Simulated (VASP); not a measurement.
# CdTe in VASP: a series of runs, part 3 of 3

VASP 6.6.1. The steps go on from the part before.

### 5 Work function, PBEsol

This run uses another cell than the first one, of 73.87 Å³/atom, 1.203 times its volume.

File INCAR:

```
  PREC = Accurate
  ENCUT = 520
  EDIFF = 1E-6
  ISMEAR = 0
  SIGMA = 0.05
  LREAL = False
  LASPH = True
  NELM = 80
  ALGO = Fast
  ISIF = 2
  LWAVE = False
  LCHARG = True
  LDIPOL = True
  IDIPOL = 3
  DIPOL = 0.5 0.5 0.500
  GGA = PS
  LVHAR = True
  LVACPOTAV = True
  KPAR = 8
```

File KPOINTS:

```
regular mesh
0
Gamma
  4 6 1
```

File POSCAR:

```
CdTe
1.0
    6.4100000000      0.0000000000      0.0000000000
    0.0000000000      4.5325544670      0.0000000000
    0.0000000000      0.0000000000     35.5976633992
Cd Te
7 7
Direct
    0.5000000000      0.5000000000      0.3090090458
    0.0000000000      0.0000000000      0.3726726972
    0.5000000000      0.5000000000      0.4363363486
    0.0000000000      0.0000000000      0.5000000000
    0.5000000000      0.5000000000      0.5636636514
    0.0000000000      0.0000000000      0.6273273028
    0.5000000000      0.5000000000      0.6909909542
    0.7500000000      0.0000000000      0.3090090458
    0.2500000000      0.5000000000      0.3726726972
    0.7500000000      0.0000000000      0.4363363486
    0.2500000000      0.5000000000      0.5000000000
    0.7500000000      0.0000000000      0.5636636514
    0.2500000000      0.5000000000      0.6273273028
    0.7500000000      0.0000000000      0.6909909542
```

Potentials or basis: VASP PAW PBE potentials, release 64 (Cd, Te).

Started as:

```
$ cat potpaw_PBE.64/Cd/POTCAR potpaw_PBE.64/Te/POTCAR > POTCAR
$ mpirun -np 8 vasp_std > vasp.out
```

OUTCAR:

```text
PREC = Accurate
   ENCUT = 520
   EDIFF = 1E-6
   ISMEAR = 0
   LREAL = False
   LASPH = True
   NELM = 80
   ISIF = 2
   GGA = PS

 ion  position               nearest neighbor table
   1  0.500  0.500  0.309-   9 2.78   8 2.78   8 2.78
   2  0.000  0.000  0.373-   8 2.78  10 2.78   9 2.78   9 2.78
   3  0.500  0.500  0.436-   9 2.78  11 2.78  10 2.78  10 2.78
   4  0.000  0.000  0.500-  10 2.78  12 2.78  11 2.78  11 2.78
   5  0.500  0.500  0.564-  11 2.78  13 2.78  12 2.78  12 2.78
   6  0.000  0.000  0.627-  12 2.78  14 2.78  13 2.78  13 2.78
   7  0.500  0.500  0.691-  13 2.78  14 2.78  14 2.78
   8  0.750  0.000  0.309-   2 2.78   1 2.78   1 2.78
   9  0.250  0.500  0.373-   1 2.78   3 2.78   2 2.78   2 2.78
  10  0.750  0.000  0.436-   2 2.78   4 2.78   3 2.78   3 2.78
  11  0.250  0.500  0.500-   3 2.78   5 2.78   4 2.78   4 2.78
[... 1165 lines left out ...]
     0.000000000  0.000000000 35.597663399     0.000000000  0.000000000  0.028091731

 POSITION                                       TOTAL-FORCE (eV/Angst)
 -----------------------------------------------------------------------------------
      3.20500      2.26628     11.00000         0.658202     -0.000000      0.628120
      0.00000      0.00000     13.26628        -0.172618      0.000000      0.021689
      3.20500      2.26628     15.53255         0.126042      0.000000      0.044951
      0.00000      0.00000     17.79883        -0.068580      0.000000      0.000000
      3.20500      2.26628     20.06511         0.126042      0.000000     -0.044951
      0.00000      0.00000     22.33139        -0.172618      0.000000     -0.021689
      3.20500      2.26628     24.59766         0.658202     -0.000000     -0.628120
      4.80750      0.00000     11.00000        -0.230042      0.000000     -0.851849
      1.60250      2.26628     13.26628        -0.311246      0.000000     -0.231191
      4.80750      0.00000     15.53255        -0.021139      0.000000      0.069563
      1.60250      2.26628     17.79883        -0.029819      0.000000      0.000000
      4.80750      0.00000     20.06511        -0.021139      0.000000     -0.069563
      1.60250      2.26628     22.33139        -0.311246      0.000000      0.231191
      4.80750      0.00000     24.59766        -0.230042      0.000000      0.851849
 -----------------------------------------------------------------------------------
    total drift:                                0.000680     -0.000000      0.000000

  FREE ENERGIE OF THE ION-ELECTRON SYSTEM (eV)
  ---------------------------------------------------
  free  energy   TOTEN  =       -36.4589862577 eV

  energy  without entropy=      -36.4589862577  energy(sigma->0) =      -36.45898626

 vacuum level on the upper side and lower side of the slab         3.282         3.282
```

stdout:

```text
POSCAR found type information on POSCAR CdTe
 POSCAR found :  2 types and      14 ions
 scaLAPACK will be used
 -----------------------------------------------------------------------------
[... 42 lines left out ...]
|     Did not find any points to average over, which means that no vacuum     |
|     field-free region was found. Please increase the size of  your cell     |
|     in the dimension of the dipole correction to obtain accurate            |
|     workfunction values.                                                    |
|                                                                             |
 -----------------------------------------------------------------------------
```

Wall time 7.1 min (8 MPI ranks of Intel Xeon Platinum 8488C (Sapphire Rapids), shared host); peak memory 1.4 GiB.

Results:

```yaml
Free_energy: -36.4590 eV
Largest_force: 0.910 eV/Å
Band_gap_on_the_k_mesh: 0.76 eV, direct
Ionisation_potential_of_the_upper_face: 4.87 eV
```

Forces on the atoms (eV/Å):
```
Cd   0.658  0.000  0.628
Cd  -0.173  0.000  0.022
Cd   0.126  0.000  0.045
Cd  -0.069  0.000  0.000
Cd   0.126  0.000 -0.045
Cd  -0.173  0.000 -0.022
Cd   0.658  0.000 -0.628
Te  -0.230  0.000 -0.852
Te  -0.311  0.000 -0.231
Te  -0.021  0.000  0.070
Te  -0.030  0.000  0.000
Te  -0.021  0.000 -0.070
Te  -0.311  0.000  0.231
Te  -0.230  0.000  0.852
```

Caveat: the PAW data sets were made with another functional, which shifts forces and pressure a little; spin-orbit coupling is left out, which moves the levels of the heavy elements. As with any semilocal functional, this PBEsol gap is likely too small.

### 6 Overview

| cell | vacuum (Å) | gap on the mesh (eV) | largest force (eV/Å) |
| --- | --- | --- | --- |
| Pmm2, 61.42 Å³/atom | - | 0.76 | 0.91 |
| Pmm2, 38.6 Å³/atom | 5 | 0.62 | 0.93 |
| Pmm2, 48.97 Å³/atom | 10 | 0.76 | 0.91 |
| Pmm2, 73.87 Å³/atom | 22 | 0.76 | 0.91 |

Alike in all rows: task work function; level PBEsol; potentials or basis VASP PAW PBE potentials, release 64 (Cd, Te); no spin polarisation; k mesh 4 × 6 × 1; cutoff (eV) 520; smearing gaussian 0.05 eV.

Without relaxation the gap runs from 0.62 eV (PBEsol) to 0.76 eV (PBEsol).

Caveats: the PAW data sets were made with another functional, which shifts forces and pressure a little; spin-orbit coupling is left out, which moves the levels of the heavy elements.

Absolute energies hang on the potentials; compare differences alone.

Checking the settings:

There is a warning in the output of one of the VASP runs behind these results (CdTe, PBEsol, 4×6×1 mesh; its input isn't in this part, but step 6 uses its results):

```
The minimum charge density times volume of the cell along the axis
of the dipole correction is larger 1E-1, which could mean that your
workfunction is not accurate as there is no field free region in
your cell. Please consider either increasing the size of your cell
along the dipole correction (vacuum dimension) or perhaps
increasing the precision of your calculation.
```

The vacuum is too thin. The density hasn't died away where the dipole correction puts its step in the potential, so the correction isn't reliable.

The run was repeated with 8 Å more vacuum around the slab, and nothing else changed.

The warning no longer appears.

|  | first run | second run |
| --- | --- | --- |
| gap on the k mesh (eV) | 0.62 | 0.76 |
| energy per atom, σ → 0 (eV) | -2.6019 | -2.6043 |
| largest force on an atom, counting any that are held fixed (eV/Å) | 0.930 | 0.909 |

With the change the gap rises by 0.14 eV and the energy per atom falls by 0.0024 eV. As far as this setting goes, the second run's values are the better ones. The other settings are as before, and weren't tested. A separate warning, that VASP found no points to average the vacuum level over, does appear in that run's output, so the level should be checked against the potential. The second run is a new one, and none of those above.

Both runs used VASP 6.6.1, the later one in a build with local bug fixes that don't change this comparison. The second took 24 min on one core of an Intel Xeon 6975P-C, on a shared host.
